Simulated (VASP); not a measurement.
# GePt (P1) in VASP: relaxation of cell and atoms with PBE

Aim: the relaxation of cell and atoms of GePt with PBE.

Everything below comes from runs of VASP 6.6.1. Logs are shortened: lines on timing, memory, paths and dates and some standing lists are left out, and cuts for length are marked.

## 1. Starting point

The typed cell holds 8 atoms: a = 7.924 Å, b = 3.881 Å, c = 5.555 Å, α = 89.11°, β = 90.57°, γ = 120.81°.

The cell was built by a generator and needn't be a form met in nature.

## 2. Relaxation of cell and atoms, PBE

INCAR

```
SYSTEM = GePt
ALGO = Fast
EDIFF = 1E-5
EDIFFG = -0.03
ENCUT = 520
GGA = PE
IBRION = 2
ISIF = 3
ISMEAR = 0
ISYM = 0
KPAR = 4
LASPH = .TRUE.
LCHARG = .FALSE.
LREAL = Auto
LWAVE = .FALSE.
NELM = 80
NSW = 110
PREC = Normal
SIGMA = 0.15
```

KPOINTS

```
k-points
0
G
  7 7 4
  0 0 0
```

POSCAR

```
GePt
1.0
    7.9234393100     -0.0082283700     -0.0395290400
   -1.9844233300      3.3350519000      0.0302688800
   -0.0276801500      0.0329683000      5.5543609200
Ge Pt
4 4
Direct
    0.1607224500      0.6418955000      0.2385413800
    0.6603710000      0.6508142900      0.2356574200
    0.3445395000      0.3771107400      0.7483206600
    0.8276567600      0.3333069700      0.7859598200
    0.0141866100      0.0035169400      0.9966806800
    0.5110927000      0.0095864000      0.0030641400
    0.9903706800      0.0127150100      0.5362458000
    0.4930855600      0.0062011800      0.4937012200
```

Potentials or basis: VASP PAW PBE potentials, release 64 (Ge_d, Pt).

Started as:

```bash
> cat potpaw_PBE.64/Ge_d/POTCAR potpaw_PBE.64/Pt/POTCAR > POTCAR
> mpirun -np 4 vasp_std > vasp.out
```

OUTCAR:

```text
SYSTEM = GePt
   EDIFF = 1E-5
   EDIFFG = -0.03
   ENCUT = 520
   GGA = PE
   IBRION = 2
   ISIF = 3
   ISMEAR = 0
   ISYM = 0
   LASPH = .TRUE.
   LREAL = Auto
   NELM = 80
   NSW = 110
   PREC = Normal

 ion  position               nearest neighbor table
   1  0.161  0.642  0.239-   5 2.53   5 2.59   7 2.66   8 2.67   6 2.72   7 2.96
   2  0.660  0.651  0.236-   6 2.51   8 2.57   6 2.57   5 2.75   8 2.77   7 2.80
   3  0.345  0.377  0.748-   8 2.52   6 2.55   5 2.64   7 2.68   8 2.70   6 2.76
   4  0.828  0.333  0.786-   6 2.47   5 2.54   7 2.62   7 2.64   5 2.66   8 2.79
   5  0.014  0.004  0.997-   1 2.53   4 2.54   7 2.56   1 2.59   3 2.64   4 2.66   2 2.75   7 3.01

   6  0.511  0.010  0.003-   4 2.47   2 2.51   3 2.55   2 2.57   1 2.72   8 2.73   3 2.76   8 2.83

   7  0.990  0.013  0.536-   5 2.56   4 2.62   4 2.64   1 2.66   3 2.68   2 2.80   1 2.96   5 3.01

   8  0.493  0.006  0.494-   3 2.52   2 2.57   1 2.67   3 2.70   6 2.73   2 2.77   4 2.79   6 2.83

IMPORTANT INFORMATION: All symmetrisations will be switched off!
NOSYMM: (Re-)initialisation of all symmetry stuff for point group C_1.

----------------------------------------------------------------------------------------

                                     Primitive cell

  volume of cell :     146.6748

  direct lattice vectors                    reciprocal lattice vectors
     7.923439310 -0.008228370 -0.039529040     0.126286768  0.075141517  0.000183342
    -1.984423330  3.335051900  0.030268880     0.000302711  0.300041678 -0.001779410
    -0.027680150  0.032968300  5.554360920     0.000897103 -0.001100334  0.180049716

  length of vectors
     7.923542185  3.880904963  5.554527732     0.146951110  0.300047107  0.180055313

  position of ions in fractional coordinates (direct lattice)
     0.160722450  0.641895500  0.238541380
     0.660371000  0.650814290  0.235657420
     0.344539500  0.377110740  0.748320660
     0.827656760  0.333306970  0.785959820
     0.014186610  0.003516940  0.996680680
     0.511092700  0.009586400  0.003064140
     0.990370680  0.012715010  0.536245800
     0.493085560  0.006201180  0.493701220

  ion indices of the primitive-cell ions
   primitive index   ion index
                 1           1
                 2           2
                 3           3
                 4           4
                 5           5
                 6           6
                 7           7
                 8           8

----------------------------------------------------------------------------------------

 KPOINTS: k-points

Automatic generation of k-mesh.
 Grid dimensions read from file:
 generate k-points for:    7    7    4

 Generating k-lattice:

  Cartesian coordinates                     Fractional coordinates (reciprocal lattice)
     0.018040967  0.010734502  0.000026192     0.142857143 -0.000000000  0.000000000
     0.000043244  0.042863097 -0.000254201    -0.000000000  0.142857143  0.000000000
     0.000224276 -0.000275084  0.045012429     0.000000000  0.000000000  0.250000000

  Length of vectors
     0.020993016  0.042863872  0.045013828

  Shift w.r.t. Gamma in fractional coordinates (k-lattice)
     0.000000000  0.000000000  0.000000000

 Subroutine IBZKPT returns following result:
 ===========================================

 Found     99 irreducible k-points:

 Following reciprocal coordinates:
            Coordinates               Weight
  0.000000  0.000000  0.000000      1.000000
  0.142857  0.000000  0.000000      2.000000
  0.285714  0.000000  0.000000      2.000000
  0.428571  0.000000 -0.000000      2.000000
  0.000000  0.142857 -0.000000      2.000000
  0.142857  0.142857 -0.000000      2.000000
[... 16 lines left out ...]
 -0.428571  0.428571 -0.000000      2.000000
 -0.285714  0.428571 -0.000000      2.000000
 [... further k-points ...]
   k-points           NKPTS =     99   k-points in BZ     NKDIM =     99   number of bands    NBANDS=     57
   number of dos      NEDOS =    301   number of ions     NIONS =      8
   total plane-waves  NPLWV =  36864
   dimension x,y,z NGX =    48 NGY =   24 NGZ =   32
   dimension x,y,z NGXF=    96 NGYF=   48 NGZF=   64
   ions per type =               4   4
   NGX,Y,Z   is equivalent  to a cutoff of  10.07, 10.28,  9.58 a.u.
   NGXF,Y,Z  is equivalent  to a cutoff of  20.14, 20.56, 19.16 a.u.
 SYSTEM =  GePt
   PREC   = normal    normal or accurate (medium, high low for compatibility)
   ISTART =      0    job   : 0-new  1-cont  2-samecut
   ICHARG =      2    charge: 1-file 2-atom 10-const
   ISPIN  =      1    spin polarized calculation?
   LNONCOLLINEAR =      F non collinear calculations
   LSORBIT =      F    spin-orbit coupling
   LASPH  =      T    aspherical Exc in radial PAW
   ENCUT  =  520.0 eV  38.22 Ry    6.18 a.u.  14.73  7.22 10.33*2*pi/ulx,y,z
   NELM   =     80;   NELMIN=  2; NELMDL= -5     # of ELM steps
   EDIFF  = 0.1E-04   stopping-criterion for ELM
   LREAL  =      T    real-space projection
   EDIFFG = -.3E-01   stopping-criterion for IOM
   NSW    =    110    number of steps for IOM
   IBRION =      2    ionic relax: 0-MD 1-quasi-New 2-CG
   NFREE  =      1    steps in history (QN), initial steepest desc. (CG)
   ISIF   =      3    stress and relaxation
   ISYM   =      0    0-nonsym 1-usesym 2-fastsym
   POTIM  = 0.5000    time-step for ionic-motion
   TEBEG  =    0.0;   TEEND  =   0.0 temperature during run
   PSTRESS=    0.0 pullay stress
   NELECT =      96.0000    total number of electrons
   NUPDOWN=      -1.0000    fix difference up-down
   EMIN   =  10.00;   EMAX   =-10.00  energy-range for DOS
   EFERMI =   0.00;   METHOD = LEGACY
   ISMEAR =     0;   SIGMA  =   0.15  broadening in eV -4-tet -1-fermi 0-gaus
   EFERMI_NEDOS =   21; number of points for ismear=-14 and -15
   IALGO  =     68    algorithm
   IMIX   =      4    mixing-type and parameters
     AMIX     =   0.40;   BMIX     =  1.00
     AMIX_MAG =   1.60;   BMIX_MAG =  1.00
  volume/ion in A,a.u.               =      18.33       123.73
  Fermi-wavevector in a.u.,A,eV,Ry     =   1.421391  2.686039 27.488546  2.020351
  Thomas-Fermi vector in A             =   2.542205
   LORBIT       =      0    0 simple, 1 ext, 2 COOP (PROOUT), +10 PAW based schemes
   GGA     = PE    functional components
   LHFCALC =     F    Hartree Fock is set to
   AEXX    =    0.0000 exact exchange contribution
   IVDW    =     0    specifies the selected vdW correction
   LEPSILON=     F    determine dielectric tensor
   LRPA    =     F    only Hartree local field effects (RPA)
 conjugate gradient relaxation of ions
 non-spin polarized calculation
 RMM-DIIS sequential band-by-band and
 Gauss-broadening in eV      SIGMA  =   0.15
  energy-cutoff  :      520.00
  volume of cell :      146.67
 maximum number of plane-waves:      3975
   NGX = 29   NGY = 15   NGZ = 21

--------------------------------------- Ionic step        1  -------------------------------------------

 number of electron      96.0000056 magnetization

 Free energy of the ion-electron system (eV)
  ---------------------------------------------------
  ext. energy  EPLUGINS =         0.00000000
  ---------------------------------------------------
  free energy    TOTEN  =       -45.26333638 eV

  energy without entropy =      -45.21241478  energy(sigma->0) =      -45.23787558

------------------------ aborting loop because EDIFF is reached ----------------------------------------

  FORCE on cell =-STRESS in cart. coord.  units (eV):
  Direction    XX          YY          ZZ          XY          YZ          ZX
  --------------------------------------------------------------------------------------
  -------------------------------------------------------------------------------------
  Total       -4.4732885      0.5801734     -3.2664931      0.2929900      0.0033645      0.1469466
  in kB      -48.8632150      6.3374263    -35.6809883      3.2004275      0.0367512      1.6051462
  external PRESSURE =     -26.0689257 kB  Pullay stress =       0.0000000 kB
[... 107 lines left out ...]
  FREE ENERGIE OF THE ION-ELECTRON SYSTEM (eV)
  ---------------------------------------------------
  free  energy   TOTEN  =       -45.7764659591 eV

  energy  without entropy=      -45.7316285020  energy(sigma->0) =      -45.75404723

[... ionic steps 4 to 29 ...]

--------------------------------------- Ionic step       30  -------------------------------------------

 number of electron      96.0000033 magnetization

------------------------ aborting loop because EDIFF is reached ----------------------------------------

  FORCE on cell =-STRESS in cart. coord.  units (eV):
  Direction    XX          YY          ZZ          XY          YZ          ZX
  --------------------------------------------------------------------------------------
  -------------------------------------------------------------------------------------
  Total        0.6489015      0.6318239      0.7602995     -0.0145863     -0.0266363     -0.0123338
  in kB        7.4158162      7.2206485      8.6889010     -0.1666965     -0.3044068     -0.1409537
  external PRESSURE =       7.7751219 kB  Pullay stress =       0.0000000 kB
[... 69 lines left out ...]
  energy  without entropy=      -45.8811817070  energy(sigma->0) =      -45.90553504

--------------------------------------- Ionic step       32  -------------------------------------------

 number of electron      96.0000033 magnetization

 Free energy of the ion-electron system (eV)
  ---------------------------------------------------
  ext. energy  EPLUGINS =         0.00000000
  ---------------------------------------------------
  free energy    TOTEN  =       -45.93019189 eV

  energy without entropy =      -45.88150678  energy(sigma->0) =      -45.90584933

 E-fermi :   8.4226     XC(G=0): -11.9259

 val. band max:        8.4071143516   @ k =   0.4286   0.0000  -0.0000
 cond. band min:       8.4488082099   @ k =   0.0000  -0.4286   0.2500
 fundamental gap:      0.0416938582
 Fermi energy:         8.4225721394

 k-point     1 :       0.0000    0.0000    0.0000
  band No.  band energies     occupation
      1     -16.5406      2.00000
      2     -16.5371      2.00000
      3     -16.5362      2.00000
      4     -16.5355      2.00000
      5     -16.5294      2.00000
      6     -16.5211      2.00000
[... 1429 lines left out ...]
     56      12.0998      0.00000
     57      12.1953      0.00000

 [... further k-points ...]

------------------------ aborting loop because EDIFF is reached ----------------------------------------

  FORCE on cell =-STRESS in cart. coord.  units (eV):
  Direction    XX          YY          ZZ          XY          YZ          ZX
  --------------------------------------------------------------------------------------
  -------------------------------------------------------------------------------------
  Total        0.2037361      0.2003984      0.2167989     -0.0270886     -0.0287138     -0.0078997
  in kB        2.3210131      2.2829887      2.4698271     -0.3086001     -0.3271147     -0.0899950
  external PRESSURE =       2.3579430 kB  Pullay stress =       0.0000000 kB
[... 23 lines left out ...]
  FREE ENERGIE OF THE ION-ELECTRON SYSTEM (eV)
  ---------------------------------------------------
  free  energy   TOTEN  =       -45.9301918851 eV

  energy  without entropy=      -45.8815067781  energy(sigma->0) =      -45.90584933

 reached required accuracy - stopping structural energy minimisation
```

Wall time 23 min (4 MPI ranks of Intel Xeon 6975P-C (Granite Rapids), shared host); peak memory 0.53 GiB.

Results:

| Quantity | Value |
| --- | --- |
| Free energy | -45.9302 eV |
| Relaxed volume | 17.58 Å³/atom |
| Relaxed cell | a = 7.758 Å, b = 3.852 Å, c = 5.425 Å, α = 89.98°, β = 89.99°, γ = 119.82° |
| Space group after relaxing (to 0.05 Å) | Pnma (No. 62) |
| Energy gained by relaxing | 83.4 meV/atom |
| Ionic steps | 32 |
| Pressure after relaxing | 0.2 GPa |
| Largest force after relaxing | 0.027 eV/Å |
| Band gap on the k mesh | none (metal or under the smearing width) |

Forces in eV/Å, atoms in the order of the input:
```
Ge  -0.003 -0.003  0.010
Ge   0.004 -0.003 -0.009
Ge   0.006  0.007 -0.004
Ge   0.007  0.003  0.004
Pt  -0.005  0.006  0.011
Pt  -0.024 -0.006 -0.004
Pt  -0.007 -0.017 -0.003
Pt   0.023  0.013 -0.004
```

The path:
```tsv
step	energy change (eV)	largest force (eV/Å)	pressure (GPa)	volume (Å³)
1	0.0000	2.2011	-2.61	146.67
2	-0.5042	0.7770	1.50	140.40
3	-0.5131	0.7635	2.18	139.58
4	-0.5989	0.4945	-1.75	143.12
5	-0.5996	0.4965	-1.65	142.80
6	-0.6275	0.2514	0.91	140.44
7	-0.6290	0.2461	0.43	140.88
8	-0.6438	0.2059	-0.03	141.23
9	-0.6463	0.2315	-0.16	141.40
10	-0.6465	0.2475	-0.30	141.45
11	-0.6528	0.1253	-0.10	140.87
12	-0.6531	0.1719	0.30	140.72
13	-0.6574	0.1479	0.14	141.08
14	-0.6583	0.1312	-0.26	141.29
15	-0.6616	0.0918	-0.03	140.77
16	-0.6616	0.1072	0.45	140.72
17	-0.6616	0.0974	0.16	140.75
18	-0.6616	0.1024	0.12	140.74
19	-0.6636	0.0406	0.20	140.83
20	-0.6638	0.0417	0.13	140.84
21	-0.6640	0.0580	0.11	140.87
22	-0.6645	0.0399	-0.35	141.27
23	-0.6646	0.0547	0.00	141.20
24	-0.6646	0.0393	-0.58	141.25
25	-0.6646	0.0518	-0.29	141.22
26	-0.6650	0.0356	-0.31	141.20
27	-0.6654	0.0293	-0.28	141.17
28	-0.6660	0.0324	-0.28	141.11
29	-0.6665	0.0342	-0.16	140.80
30	-0.6656	0.0357	0.78	140.19
31	-0.6666	0.0403	0.14	140.63
32	-0.6669	0.0270	0.24	140.64
```

Final structure:
```cif
data_structure
_symmetry_space_group_name_H-M 'P 1'
_symmetry_Int_Tables_number 1
_cell_length_a 7.7577
_cell_length_b 3.8519
_cell_length_c 5.4246
_cell_angle_alpha 89.978
_cell_angle_beta 89.989
_cell_angle_gamma 119.817
_cell_volume 140.64
loop_
_atom_site_label
_atom_site_type_symbol
_atom_site_fract_x
_atom_site_fract_y
_atom_site_fract_z
_atom_site_occupancy
Ge1 Ge 0.16847 0.67299 0.26535 1
Ge2 Ge 0.66848 0.67298 0.24411 1
Ge3 Ge 0.33189 0.33563 0.74392 1
Ge4 Ge 0.83194 0.33585 0.76559 1
Pt1 Pt 0.00956 0.01177 0.00605 1
Pt2 Pt 0.49388 0.99642 0.00351 1
Pt3 Pt 0.99119 0.99751 0.50612 1
Pt4 Pt 0.50662 0.01200 0.50352 1
```

Levels at points of the mesh, in eV from the Fermi level:
| k point | band 44 | band 45 | band 46 | band 47 | band 48 | band 49 | band 50 | band 51 | band 52 | band 53 |
| --- | --- | --- | --- | --- | --- | --- | --- | --- | --- | --- |
| (0.00, 0.00, 0.00) | -2.06 | -2.05 | -2.02 | -1.39 | 0.65 | 1.09 | 1.47 | 1.56 | 2.63 | 3.57 |
| (0.00, 0.00, 0.50) | -2.90 | -2.64 | -2.64 | -0.08 | -0.08 | 1.75 | 1.75 | 3.27 | 3.28 | 3.93 |

The «fundamental gap» in VASP's log is the distance between the sampled levels on either side of the Fermi energy, which even a metal has on a finite mesh.

Follow-up:

The output of the VASP run above holds a warning:

```
You have a (more or less) 'small supercell' and for smaller cells
it is recommended to use the reciprocal-space projection scheme!
The real-space optimization is not efficient for small cells and it
is also less accurate ...
Therefore, set LREAL=.FALSE. in the INCAR file.
```

LREAL = Auto evaluates the projectors on a real-space grid. That approximation is meant to save time in large cells, and LREAL = .FALSE. avoids its error.

The run was repeated with this line in the INCAR, and nothing else changed:

```
LREAL = .FALSE.
```

The warning no longer appears.

|  | first run | second run |
| --- | --- | --- |
| energy per atom, σ → 0 (eV) | -5.7382 | -5.7378 |
| relaxed volume per atom (Å³) | 17.58 | 17.59 |
| relaxed length of the first cell vector (Å) | 7.758 | 7.753 |
| relaxed length of the second cell vector (Å) | 3.852 | 3.866 |
| relaxed length of the third cell vector (Å) | 5.425 | 5.426 |

Here the values hardly move, which could only be known by checking.

Both runs used VASP 6.6.1, the later one in a build with local bug fixes. The second took 136 min on one core of an Intel Xeon 6975P-C, on a shared host.
